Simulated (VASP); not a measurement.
# BRu16 (a cell with a defect) in VASP: single point with PBE

Aim: the single point of BRu16 (a cell with a defect) with PBE.

Everything below comes from runs of VASP 6.6.1. Logs are shortened: lines on timing, memory, paths and dates and some standing lists are left out, and cuts for length are marked.

## 1. The cell of the first run

The cell holds a defect, 17 atoms: a = 5.483 Å, b = 5.483 Å, c = 8.709 Å, α = 90.00°, β = 90.00°, γ = 120.00°.

## 2. Single point, PBE

Input file INCAR:

```
ALGO = Normal
EDIFF = 1E-6
ENCUT = 420
GGA = PE
GGA_COMPAT = False
ISIF = 2
ISMEAR = -1
LASPH = True
LCHARG = True
LELF = True
LREAL = False
LVHAR = True
LWAVE = False
NBANDS = 128
NELM = 120
PREC = Accurate
SIGMA = 0.5
```

Input file KPOINTS:

```
k-points
0
Gamma
  4 4 2
```

Input file POSCAR:

```
BRu16
1.0
    5.4830553700      0.0000000600      0.0000000000
   -2.7415277300      4.7484652100      0.0000000000
    0.0000000000      0.0000000000      8.7086425000
Ru B
16 1
Direct
    0.1659008348      0.3336035793      0.1256686102
    0.3145742783      0.1292331214      0.3682821978
    0.1642140055      0.3327609912      0.6264544675
    0.3358825016      0.1717674962      0.8765235225
    0.1671271629      0.8341956432      0.1136219566
    0.3146059185      0.6866662884      0.3682935658
    0.1671069187      0.8341956432      0.6361710221
    0.3359048610      0.6653994165      0.8765268525
    0.6676837828      0.3336286336      0.1256836528
    0.8337681340      0.1675433882      0.3759700780
    0.6685204860      0.3327742523      0.6264480371
    0.8337723354      0.1675802422      0.8783774279
    0.6677134536      0.8354381436      0.1256484004
    0.8722206965      0.6868139080      0.3682587728
    0.6685499329      0.8371260574      0.6264804187
    0.8295106818      0.6654118353      0.8765286897
    0.5005887302      0.5008512993      0.4400185218
```

Potentials or basis: VASP PAW PBE potentials, release 64 (Ru_pv, B).

Run with:

```console
> cat potpaw_PBE.64/Ru_pv/POTCAR potpaw_PBE.64/B/POTCAR > POTCAR
> mpirun -np 1 vasp_std > vasp.out
```

OUTCAR:

```text
EDIFF = 1E-6
   ENCUT = 420
   GGA = PE
   ISIF = 2
   ISMEAR = -1
   LASPH = True
   LREAL = False
   NELM = 120
   PREC = Accurate

 ion  position               nearest neighbor table
   1  0.166  0.334  0.126-  12 2.67   8 2.68   4 2.68  10 2.69   2 2.70   6 2.70  13 2.73   9 2.73
                             5 2.74   5 2.74   9 2.75  13 2.75
   2  0.315  0.129  0.368-  17 1.87  14 2.43   6 2.43   5 2.62   1 2.70   9 2.70   7 2.72  10 2.75
                            10 2.75   3 2.81  11 2.81   6 3.06  14 3.06
   3  0.164  0.333  0.626-  17 2.28  10 2.69   8 2.69   4 2.69  12 2.70  15 2.72  11 2.72   7 2.74
                             7 2.74  11 2.77  15 2.77   6 2.81   2 2.81
   4  0.336  0.172  0.877-   5 2.61   7 2.64   1 2.68   9 2.68  11 2.69   3 2.69   8 2.71  16 2.71
                            12 2.74  12 2.74  16 2.78   8 2.78
   5  0.167  0.834  0.114-   8 2.61   4 2.61  16 2.61  14 2.62   2 2.62   6 2.62  13 2.74   1 2.74
                             9 2.74   9 2.74   1 2.74  13 2.74
   6  0.315  0.687  0.368-  17 1.87  14 2.43   2 2.43   5 2.62   1 2.70  13 2.70   7 2.72  10 2.75
                            10 2.75   3 2.81  15 2.81   2 3.06  14 3.06
   7  0.167  0.834  0.636-   4 2.64   8 2.64  16 2.64  14 2.72   6 2.72   2 2.72  15 2.74   3 2.74
                            11 2.74  11 2.74   3 2.74  15 2.74
   8  0.336  0.665  0.877-   5 2.61   7 2.64  13 2.68   1 2.68  15 2.69   3 2.69  16 2.71   4 2.71
                            12 2.74  12 2.74   4 2.78  16 2.78
   9  0.668  0.334  0.126-  12 2.67  16 2.68   4 2.68  10 2.69   2 2.70  14 2.70  13 2.73   1 2.73
                             5 2.74   5 2.74   1 2.75  13 2.75
  10  0.834  0.168  0.376-   3 2.69  11 2.69  15 2.69   9 2.69   1 2.69  13 2.69   2 2.75  14 2.75
                             6 2.75   6 2.75   2 2.75  14 2.75
  11  0.669  0.333  0.626-  17 2.28  10 2.69   4 2.69  16 2.69  12 2.70  15 2.72   3 2.72   7 2.74
                             7 2.74   3 2.77  15 2.77   2 2.81  14 2.81
  12  0.834  0.168  0.878-  13 2.67   1 2.67   9 2.67  15 2.70   3 2.70  11 2.70  16 2.74   8 2.74
                             4 2.74   4 2.74   8 2.74  16 2.74
  13  0.668  0.835  0.126-  12 2.67   8 2.68  16 2.68  10 2.69  14 2.70   6 2.70   1 2.73   9 2.73
                             5 2.74   5 2.74   9 2.75   1 2.75
  14  0.872  0.687  0.368-  17 1.87   2 2.43   6 2.43   5 2.62   9 2.70  13 2.70   7 2.72  10 2.75
                            10 2.75  11 2.81  15 2.81   6 3.06   2 3.06
  15  0.669  0.837  0.626-  17 2.28  10 2.69   8 2.69  16 2.69  12 2.70   3 2.72  11 2.72   7 2.74
                             7 2.74  11 2.77   3 2.77   6 2.81  14 2.81
  16  0.830  0.665  0.877-   5 2.61   7 2.64  13 2.68   9 2.68  15 2.69  11 2.69   8 2.71   4 2.71
                            12 2.74  12 2.74   4 2.78   8 2.78
  17  0.501  0.501  0.440-   2 1.87  14 1.87   6 1.87  11 2.28  15 2.28   3 2.28

  LATTYP: Found a hexagonal cell.
 ALAT       =     5.4830553700
 C/A-ratio  =     1.5882827935

  Lattice vectors:

 A1 = (   5.4830553700,   0.0000000600,   0.0000000000)
 A2 = (  -2.7415277300,   4.7484652100,   0.0000000000)
 A3 = (   0.0000000000,   0.0000000000,   8.7086425000)

Analysis of symmetry for initial positions (statically):
[... 167 lines left out ...]
   IALGO  =     38    algorithm
   IMIX   =      4    mixing-type and parameters
     AMIX     =   0.40;   BMIX     =  1.00
     AMIX_MAG =   1.60;   BMIX_MAG =  1.00
  volume/ion in A,a.u.               =      13.34        90.01
  Fermi-wavevector in a.u.,A,eV,Ry     =   1.637726  3.094854 36.492833  2.682148
  Thomas-Fermi vector in A             =   2.728818
   LORBIT       =      0    0 simple, 1 ext, 2 COOP (PROOUT), +10 PAW based schemes
   GGA     = PE    functional components
   LHFCALC =     F    Hartree Fock is set to
   AEXX    =    0.0000 exact exchange contribution
   IVDW    =     0    specifies the selected vdW correction
   LEPSILON=     F    determine dielectric tensor
   LRPA    =     F    only Hartree local field effects (RPA)
 non-spin polarized calculation
  energy-cutoff  :      420.00
  volume of cell :      226.74
 maximum number of plane-waves:      4450
 NGX is ok and might be reduce to    40
   NGX = 19   NGY = 19   NGZ = 29

 number of electron     227.0000031 magnetization

 Free energy of the ion-electron system (eV)
  ---------------------------------------------------
  ext. energy  EPLUGINS =         0.00000000
  ---------------------------------------------------
  free energy    TOTEN  =      -158.74315196 eV

  energy without entropy =     -145.42502408  energy(sigma->0) =     -152.08408802

 E-fermi :  12.5129     XC(G=0): -13.9601

 val. band max:       12.4836102322   @ k =   0.0000   0.5000   0.5000
 cond. band min:      12.5162624524   @ k =   0.5000   0.5000   0.0000
 fundamental gap:      0.0326522202
 Fermi energy:        12.5128540605

 k-point     1 :       0.0000    0.0000    0.0000
  band No.  band energies     occupation
      1     -31.4391      2.00000
      2     -31.0347      2.00000
      3     -30.9772      2.00000
      4     -30.9766      2.00000
      5     -30.9314      2.00000
      6     -30.9194      2.00000
[... 2549 lines left out ...]
    124      13.3159      0.33424
    125      13.3484      0.31654
 [bands above 125 left out]

------------------------ aborting loop because EDIFF is reached ----------------------------------------

  FORCE on cell =-STRESS in cart. coord.  units (eV):
  Direction    XX          YY          ZZ          XY          YZ          ZX
  --------------------------------------------------------------------------------------
  -------------------------------------------------------------------------------------
  Total       20.3255746     20.3474697      9.2405830      0.0189028     -0.0122853     -0.0091827
  in kB      143.6240126    143.7787274     65.2955522      0.1335703     -0.0868101     -0.0648865
  external PRESSURE =     117.5660974 kB  Pullay stress =       0.0000000 kB

 VOLUME and BASIS-vectors are now :
 -----------------------------------------------------------------------------
  energy-cutoff  :      420.00
  volume of cell :      226.74
      direct lattice vectors                 reciprocal lattice vectors
     5.483055370  0.000000060  0.000000000     0.182380065  0.105297182  0.000000000
    -2.741527730  4.748465210  0.000000000    -0.000000002  0.210594360  0.000000000
     0.000000000  0.000000000  8.708642500     0.000000000  0.000000000  0.114828459

 POSITION                                       TOTAL-FORCE (eV/Angst)
 -----------------------------------------------------------------------------------
     -0.00494      1.58411      1.09440        -0.018415     -0.010394     -0.223839
      1.37053      0.61366      3.20724         0.004811      0.177078     -0.706215
     -0.01188      1.58010      5.45557        -0.081924     -0.046880     -0.098796
      1.37076      0.81563      7.63333        -0.000421     -0.013225     -0.128634
     -1.37060      3.96115      0.98949        -0.000857      0.000461     -0.222319
     -0.15751      3.26061      3.20734         0.164501     -0.090077     -0.701766
[... 9 lines left out ...]
      2.72401      3.15969      7.63337         0.013831      0.008082     -0.129326
      1.37166      2.37828      3.83196        -0.008153      0.008404      4.084323
 -----------------------------------------------------------------------------------
    total drift:                                0.000052      0.000113     -0.001508

  FREE ENERGIE OF THE ION-ELECTRON SYSTEM (eV)
  ---------------------------------------------------
  free  energy   TOTEN  =      -158.7431519644 eV

  energy  without entropy=     -145.4250240847  energy(sigma->0) =     -152.08408802
```

OSZICAR:

```text
N       E                     dE             d eps       ncg     rms          rms(c)
DAV:   1     0.276023979988E+04    0.27602E+04   -0.12160E+05  5280   0.169E+03
DAV:   2    -0.192747707884E+02   -0.27795E+04   -0.27158E+04  5280   0.574E+02
DAV:   3    -0.162651080087E+03   -0.14338E+03   -0.13710E+03  7192   0.116E+02
[... lines left out ...]
DAV:  61    -0.158743147062E+03   -0.13364E-05   -0.13062E-05  2656   0.457E-04    0.146E-02
DAV:  62    -0.158743148363E+03   -0.13018E-05   -0.13100E-05  2656   0.581E-04    0.147E-02
DAV:  63    -0.158743149653E+03   -0.12898E-05   -0.12661E-05  2656   0.434E-04    0.150E-02
DAV:  64    -0.158743150977E+03   -0.13240E-05   -0.13119E-05  2656   0.294E-04    0.153E-02
DAV:  65    -0.158743151964E+03   -0.98723E-06   -0.98793E-06  2656   0.183E-04
   1 F= -.15874315E+03 E0= -.15208409E+03  d E =-.133181E+02
```

stdout:

```text
POSCAR found type information on POSCAR RuB
 POSCAR found :  2 types and      17 ions
 scaLAPACK will be used
 -----------------------------------------------------------------------------
|                                                                             |
[... 31 lines left out ...]
|     molecular-dynamics runs (even for insulators or semiconductors),        |
|     since the presence of unoccupied bands improves wavefunction            |
|     prediction and helps to suppress 'band-crossings'.                      |
|                                                                             |
 -----------------------------------------------------------------------------
```

Run time: 57 min. Hardware: 1 thread of Intel Xeon 8259CL, shared host; peak memory 0.47 GiB.

What came out:

```yaml
Free_energy: -158.7432 eV
Pressure: 11.8 GPa
Largest_force: 4.084 eV/Å
Band_gap_on_the_k_mesh: zero (an odd number of electrons rules out a gap without spin polarisation)
```

Forces on the atoms (eV/Å):
```
Ru  -0.018 -0.010 -0.224
Ru   0.005  0.177 -0.706
Ru  -0.082 -0.047 -0.099
Ru   0.000 -0.013 -0.129
Ru  -0.001  0.000 -0.222
Ru   0.165 -0.090 -0.702
Ru   0.000  0.000 -0.239
Ru  -0.013  0.007 -0.129
Ru   0.020 -0.011 -0.224
Ru  -0.001  0.000 -0.162
Ru   0.084 -0.047 -0.098
Ru   0.000 -0.001  0.005
Ru   0.000  0.021 -0.221
Ru  -0.164 -0.096 -0.702
Ru   0.001  0.093 -0.102
Ru   0.014  0.008 -0.129
B   -0.008  0.008  4.084
```

Caveat: the k points lie up to 0.36 Å⁻¹ apart, too coarse for converged energies and pressures of a metal; so wide a smearing shifts energies and pressures.

The «fundamental gap» in VASP's log is the distance between the sampled levels on either side of the Fermi energy, which even a metal has on a finite mesh.

A second look at the settings:

There is a warning in the output of the VASP run above:

```
Your highest band is occupied at some k-points! Unless you are
performing a calculation for an insulator or semiconductor, without
unoccupied bands, you have included TOO FEW BANDS!! Please increase
the parameter NBANDS in file INCAR to ensure that the highest band
is unoccupied at all k-points. It is always recommended to include
a few unoccupied bands to accelerate the convergence of
molecular-dynamics runs (even for insulators or semiconductors),
since the presence of unoccupied bands improves wavefunction
prediction and helps to suppress 'band-crossings'.
```

With 128 bands the highest one wasn't always empty. A run without an empty band can't tell whether further states should be occupied, and if they should, its results are off.

The run was repeated with this line in the INCAR, all else as before:

```
NBANDS = 180
```

The warning no longer appears.

|  | first run | second run |
| --- | --- | --- |
| energy per atom, σ → 0 (eV) | -8.9461 | -8.9304 |
| pressure (GPa) | 11.76 | 12.62 |
| largest force on an atom (eV/Å) | 4.084 | 4.106 |

With the change the energy per atom rises by 0.0157 eV and the pressure rises by 0.86 GPa. As far as this setting goes, the second run's values are the better ones. The other settings and the input cell are as before, and weren't tested.

Both runs used VASP 6.6.1, the later one in a build with local bug fixes that don't change this comparison. The second took 11 min on one core of an Intel Xeon 6975P-C, on a shared host.
